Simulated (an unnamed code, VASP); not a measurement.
# Cross-check of WS2 between VASP and the unnamed code, part 2 of 2

Aim: how closely do two programs agree when they are given the same cell, functional and k mesh? The cell is taken from a series of runs on this material, whose earlier steps may have relaxed, scaled, displaced or heated it; both programs get it as it stands.

VASP 6.6.1 and the unnamed code.

So far: The structure; VASP: zone-centre phonons, PBEsol.

### 3. The unnamed code: zone-centre phonons, PBEsol

Level of this step: the unnamed code beside VASP: Kohn-Sham DFT, plane waves, PBEsol (unnamed code).

The unnamed code runs on its PAW soft_1 files.

The same cell, functional, mesh and smearing now go to the unnamed code, which takes its cutoff from its data sets.

Input file input.yaml:

```yaml
crystal:
  lattice:
    - [3.1128979059, 0.0, 0.0]
    - [-1.5564489529, 2.6958486659, 0.0]
    - [0.0, 0.0, 29.504]
  atoms:
    - { symbol: W, position: [0.0, 0.0, 0.3389370933] }
    - { symbol: S, position: [0.3333333333, 0.6666666667, 0.3934971355] }
    - { symbol: S, position: [0.6666666667, 0.3333333333, 0.2843770511] }
  periodic: [true, true, false]
kpoints:
  mp_grid: { grid: [15, 15, 1] }
hamiltonian:
  xc: pbesol
  pseudopotentials: { kind: paw, paw: { folder: soft_1 }, xc_functional: pbe }
scf:
  occupations: { method: methfessel_paxton, width: 0.2 }
output:
  eigenvalues: true
phonons:
  method: dfpt
```

Run with:

```bash
$ dft run input.yaml --threads 4 --pin off --max-ram 16384MiB --backend cpu --events-out ev --progress --plain --runs-dir out
```

Numbers of over 12 decimals in the logs are rounded to 6 here.

Log:

```text
Warning: crystal.symmetry: narrowed to the stabiliser of the run's FFT grids — unitary ops 12 → 6. A phonons.method: dfpt run fills in the rows of the dynamical matrix that it does not solve by its symmetry operations, which is exact only for operations that map its FFT grids onto themselves: filled in by any other, the frequencies could depend on the order in which like atoms are typed, or, by more than the grids' own error, on where the crystal sits among the grids' points. Excluded: 6 operations. The run can therefore solve more perturbations, solve them on more k-points, or both, and cost more. [rest of the remark cut]
Engine: dft, aarch64-unknown-linux-gnu
Pseudopotentials: kind: paw
Pseudopotential: W, paw, valence charge 14, recommended cutoff 420 eV (normal), soft_1/W.paw
Pseudopotential: S, paw, valence charge 6, recommended cutoff 420 eV (normal), soft_1/S.paw
Functional definition: PBEsol
  exchange = pbesol_x
  correlation = pbesol_c
Crystal: 3 atoms, lattice volume = 247.595 Å³
Basis set: ecut = 420 eV, 4803 PW (Γ), exchange–correlation on 48×48×400 points (8 copies of the dense FFT grid, shifted against one another)
Bands: 17, of which v1, the nominal top of the filled ones, is band 13 counted from 1 (12 counted from 0)
Symmetry: 12 space group operations
k-points: 64 of 225 (irreducible under 2 space group operations, time reversal used)
Non-local potential: W, projectors of the file, l = 0: 3, l = 1: 2, l = 2: 2, l = 3: 1
Non-local potential: S, projectors of the file, l = 0: 2, l = 1: 2, l = 2: 1
PAW form: soft (Blöchl's): semilocal exchange-correlation on the pseudo side does not see the compensation charge
PAW frozen core: W, regenerated for the run's functional, and the local potential with it (the file was generated under x = pbe(κ = 0.804, μ = 0.219515), c = pbe(β = 0.066725))
PAW frozen core: S, regenerated for the run's functional, and the local potential with it (the file was generated under x = pbe(κ = 0.804, μ = 0.219515), c = pbe(β = 0.066725))
PAW one-centre angular grid: W, 590 points (default); XC on 64 Gauss nodes
PAW one-centre angular grid: S, 110 points (default); XC on 64 Gauss nodes
Initial density: superposition of atomic densities (neutral atoms: chi_scale 0, normalization atom)
Initial wavefunctions: pseudopotential atomic-orbital guess
Functional: x = pbesol(κ = 0.804, μ = 0.123457), c = pbesol(β = 0.046)
SCF iter   1: F=—  HF=-12029.569970 eV  |F-HF|=—  |Δ(HF+E_count)|=         —  Δρ=2.01e-2  dr2=1.20e0  ethr=3.10e-3  ⟨swp⟩=15.8  Hψ=11887  notcnv=0
preconditioner: auto → LDOS  [metal: Δε(μ)=0.096 eV  Ē_g=8.952 eV  σ=0.200 eV  W_gap=0.38  n_scr=16 (ndim 8)  ℏωp=10.0 eV  f_vac=0.753  D(μ)=1.47/eV (n_scr^D=8)  β→1.0]
SCF iter   2: F=—  HF=-12029.316974 eV  |F-HF|=—  |Δ(HF+E_count)|=   2.53e-1  S|Δr|=    0.00e0  Δρ=1.09e-2  dr2=5.89e-1  ethr=3.10e-3  ⟨swp⟩=4.9  Hψ=3963  notcnv=0
SCF iter   3: F=—  HF=-12029.152443 eV  |F-HF|=—  |Δ(HF+E_count)|=   1.65e-1  S|Δr|=    0.00e0  Δρ=2.05e-3  dr2=1.31e-2  ethr=2.27e-3  ⟨swp⟩=3.3  Hψ=2676  notcnv=0
SCF iter   4: F=—  HF=-12029.152499 eV  |F-HF|=—  |Δ(HF+E_count)|=   5.63e-5  S|Δr|=    0.00e0  Δρ=7.88e-4  dr2=1.83e-3  ethr=5.06e-5  ⟨swp⟩=3.3  Hψ=2620  notcnv=0
SCF iter   5: F=—  HF=-12029.152055 eV  |F-HF|=—  |Δ(HF+E_count)|=   4.44e-4  S|Δr|=    0.00e0  Δρ=1.97e-4  dr2=3.98e-5  ethr=7.05e-6  ⟨swp⟩=3.8  Hψ=2596  notcnv=0
SCF iter   6: F=—  HF=-12029.152084 eV  |F-HF|=—  |Δ(HF+E_count)|=   2.92e-5  S|Δr|=    0.00e0  Δρ=3.57e-5  dr2=3.41e-6  ethr=1.53e-7  ⟨swp⟩=3.6  Hψ=2651  notcnv=0
SCF iter   7: F=—  HF=-12029.152090 eV  |F-HF|=—  |Δ(HF+E_count)|=   6.08e-6  S|Δr|=    0.00e0  Δρ=9.25e-6  dr2=1.59e-7  ethr=1.31e-8  ⟨swp⟩=3.9  Hψ=2562  notcnv=0
SCF iter   8: F=—  HF=-12029.151972 eV  |F-HF|=—  |Δ(HF+E_count)|=   1.18e-4  S|Δr|=    0.00e0  Δρ=1.67e-6  dr2=6.22e-9  ethr=6.13e-10  ⟨swp⟩=3.8  Hψ=2737  notcnv=0
SCF iter   9: F=—  HF=-12029.151972 eV  |F-HF|=—  |Δ(HF+E_count)|=   1.99e-8  S|Δr|=    0.00e0  Δρ=5.71e-7  dr2=6.83e-10  ethr=2.39e-11  ⟨swp⟩=3.5  Hψ=2631  notcnv=0
SCF iter  10: F=—  HF=-12029.151972 eV  |F-HF|=—  |Δ(HF+E_count)|=   1.19e-9  S|Δr|=    0.00e0  Δρ=1.28e-7  dr2=3.62e-11  ethr=2.63e-12  ⟨swp⟩=3.8  Hψ=2695  notcnv=0
SCF iter  11: F=-12029.151972 eV  HF=-12029.151972 eV  |F-HF|=3.64e-11  |Δ(HF+E_count)|=  1.13e-10  S|Δr|=    0.00e0  Δρ=8.87e-9  dr2=2.68e-13  ethr=1.00e-12  ⟨swp⟩=16.0  Hψ=10248  notcnv=0
SCF 1 converged in 11 iterations: F = -12029.151972 eV  dr2 = 2.68e-13
  greatest PAW one-centre occupation: 0.999 electrons in one spin orbital (limit 2), on the W atom at site 0 (counted from 0), in its partial waves of l = 0
DFPT response loops at Γ: preconditioner auto → none (partly filled bands, converged f_vac=0.759); β = 0.50; Broyden in place of MSR1
SCF converged after 11 iterations
Stability not checked: this state was not tested for a lower state beside it, because cold or Methfessel-Paxton smearing, or corrected tetrahedra, fill the levels in a way that the test cannot read (fill_not_monotonic; see scf.lower_state_search)
Free energy (F): -12029.151972 eV
Harris-Foulkes:  -12029.151972 eV  (|F-HF|=3.64e-11)
Internal energy: -12029.150552 eV  (E = F + TS)
E sigma→0 (E₀):  -12029.151617 eV
Entropy (-TS):   -0.001420 eV (-0.473 meV/atom)
Fermi energy:    -4.877777 eV
Step filling:    the computed levels leave a gap of 0.0243 eV = 0.1 smearing widths at the electron count; against every level under it full and every level over it empty, smearing changes F+E_penalty+E_count by -1.942 meV and its σ→0 estimate by -1.587 meV
--- Per-component energies (eV) ---
  E_band       = -623.932407
  E_kinetic    = 635.049609
  E_local      = -44641.554930  (includes V_loc(G=0)·N_el)
  E_nonlocal   = 46.973781
  E_hartree    = 21958.088558
  E_xc         = -442.434532
  E_vxc        = -396.956372  (∫ρ·V_xc dr)
  E_paw        = -9635.757679  (= ΣΔE_a)
  E_vpaw       = -183.621807  (= ΣTr[D̂ρ^β])
  E_aug_tail   = 0.000155  (compensation charges beyond the density's cutoff)
  E_ewald      = 20050.138730
  E_core_change = 0.345757  (= ΣΔE_core)
  E_smearing   = -0.001420  (= −TS)
  E_closure    = 0.000000  (closes the sum)
  Σ components = -12029.151972   (vs F -12029.151972, Δ=0.00e0)
--- Band table (eV; the first three rows and the last of 64) ---
  k-point 0: bands = [... 9 lower, -8.3936, -6.1654, -5.6164, -5.6164, -5.1036, -5.1036, -1.3621, -1.3621]
  k-point 1: bands = [... 9 lower, -8.0464, -6.3835, -6.0191, -5.9988, -4.8711, -4.7160, -1.6268, -1.3936]
  k-point 2: bands = [... 9 lower, -7.8389, -7.2824, -6.5194, -6.1141, -4.6824, -4.2560, -2.0696, -1.4296]
  k-point 63: bands = [... 9 lower, -9.5859, -9.2241, -8.1348, -5.2734, -4.6289, -2.4654, -2.3320, -0.2423]
--- Phonons (Γ-DFPT): 6 representative perturbations + reference, on 64 of 225 k-points (Σ response iterations 32) ---
  ASR residual: 3.281e-5 → 0.000e0 eV/Å²; symmetrization residual: 1.076e-5 eV/Å²
  The last average, over the group as it would stand without the narrowing to the FFT grids, took up to 1.791e-6 eV/Å² of the zone centre's force constants
  ASR residual per site (eV/Å²): 3.28e-5 8.91e-6 5.90e-6
  Γ frequencies (cm⁻¹): 0.00 0.00 0.00 228.82 228.82 274.15 274.15 373.39 386.78
  non-analytic LO–TO correction: not included (Born effective charges unavailable; polar crystals: no LO–TO splitting at Γ)
```

Wall time 61 s (4 threads of Arm Neoverse V1, shared host); peak memory 1.2 GiB.

In the SCF lines HF is the Harris–Foulkes energy and dr2 the Hartree energy of the density residual, in eV; the loop may stop once dr2 is under the threshold and the program's other checks hold. Hψ counts applications of the Hamiltonian.

### 4. Comparison

Known differences besides the potentials themselves: the unnamed code cuts the interaction across the vacuum, VASP repeats the sheet with a dipole correction (LDIPOL); the data sets hold 26 valence electrons in the unnamed code (on its PAW soft_1 files) and 18 in VASP; the cutoff is 420 eV in the unnamed code and 600 eV in VASP; the unnamed code makes its cores anew for this functional, VASP keeps those of its PBE data sets. Total energies have different zeros and are not compared.

The two programs side by side:

| quantity | unnamed code | VASP | difference |
| --- | --- | --- | --- |
| frequency 9 of the sorted lists (cm⁻¹) | 386.8 | 424.9 | -38.1 |

That frequency is where the two lists differ most. Here are all the zone-centre modes by rising frequency (cm⁻¹; imaginary ones negative). Three are rigid translations and should lie at zero:

| program | modes |
| --- | --- |
| unnamed code | 0.0, 0.0, 0.0, 228.8, 228.8, 274.1, 274.1, 373.4, 386.8 |
| VASP | -36.0, -0.1, -0.1, 232.6, 232.6, 276.6, 276.6, 379.0, 424.9 |

Not compared: the zone-centre modes one by one (VASP has an acoustic mode far from zero). Where the cell holds vacuum, a pressure given here is an average over it and none of the material.

### 5. Outcome

```
difference in frequency 9 of the sorted lists (zone-centre phonons, PBEsol) : -38 cm⁻¹
```

What this shows: The difference in frequency 9 of the sorted lists is -38 cm⁻¹ (zone-centre phonons, PBEsol). The data sets hold unlike numbers of valence electrons (26 in the unnamed code and 18 in VASP), so part of the differences may come from the potentials. What causes the difference of the zone-centre phonons, PBEsol pair stays open here. How closely two codes agree says nothing of how well the functional describes the real material.

### Correction: the dipole correction in a response run

The run discussed here is shown in an earlier part, not in this one.

The input of VASP's phonon run of WS2 at PBEsol combines linear response (IBRION = 8) with the dipole correction (LDIPOL). VASP doesn't warn of that, but in this version the combination can spoil the modes that move atoms along the normal. The modes show it: a free slab can be moved in any direction at no cost, so three of them must be zero, yet only two lie within 10 cm⁻¹ of zero.

The rerun leaves the dipole correction out. Changes to INCAR:

```diff
-LDIPOL = .TRUE.
-IDIPOL = 3
-DIPOL = 0.5 0.5 0.339
-LVHAR = .TRUE.
-KPAR = 2
+KPAR = 4
```

KPAR shares the k points among the ranks. The runs side by side:

| run | LDIPOL |
| --- | --- |
| first run | on |
| rerun | off |
| finite displacements | on |

The modes in cm⁻¹, with imaginary ones negative and each column sorted, so that a row need not be the same vibration throughout:

| no. | first run | rerun | finite displacements | unnamed code, unchanged |
| --- | --- | --- | --- | --- |
| 1 | -36.0 | -0.1 | -0.3 | 0.0 |
| 2 | -0.1 | -0.1 | -0.3 | 0.0 |
| 3 | -0.1 | -0.1 | 0.0 | 0.0 |
| 4 | 232.6 | 232.6 | 232.8 | 228.8 |
| 5 | 232.6 | 232.6 | 232.8 | 228.8 |
| 6 | 276.6 | 276.6 | 276.3 | 274.1 |
| 7 | 276.6 | 276.6 | 276.3 | 274.1 |
| 8 | 379.0 | 378.5 | 378.3 | 373.4 |
| 9 | 424.9 | 388.1 | 388.2 | 386.8 |

Finite displacements (IBRION = 6) are an independent check, and do work with the dipole correction. Row by row, the rerun and that check differ by at most 0.3 cm⁻¹. The first run was on 2 MPI ranks of Intel Xeon Platinum 8375C at 2.90GHz (Ice Lake), shared host. The new runs used another build of VASP 6.6.1, on 4 MPI ranks of AMD EPYC (Zen 3) in a virtual machine, shared host.

Row by row, the first run and the rerun differ most at no. 1 (-36.0 against -0.1 cm⁻¹) and no. 9 (424.9 against 388.1 cm⁻¹). Row by row, the rerun and the unnamed code differ by at most 5.2 cm⁻¹. The new values replace the first ones. The other numbers above are still those of the first settings.

[Lines on the potential files, build, host, timing and source positions are cut from VASP's logs without a mark.]

[Logs are printed without paths, hosts, clocks, repeated set-up lines and the standing remarks that a program may print on its own settings, such as how far it seeks lower states.]

[Hosts, paths, dates, database ids (printed as entryN), source tags and the programs' standing remarks are cut or masked in the printed files.]

[VASP runs that did not converge can be left out without a line of their own.]
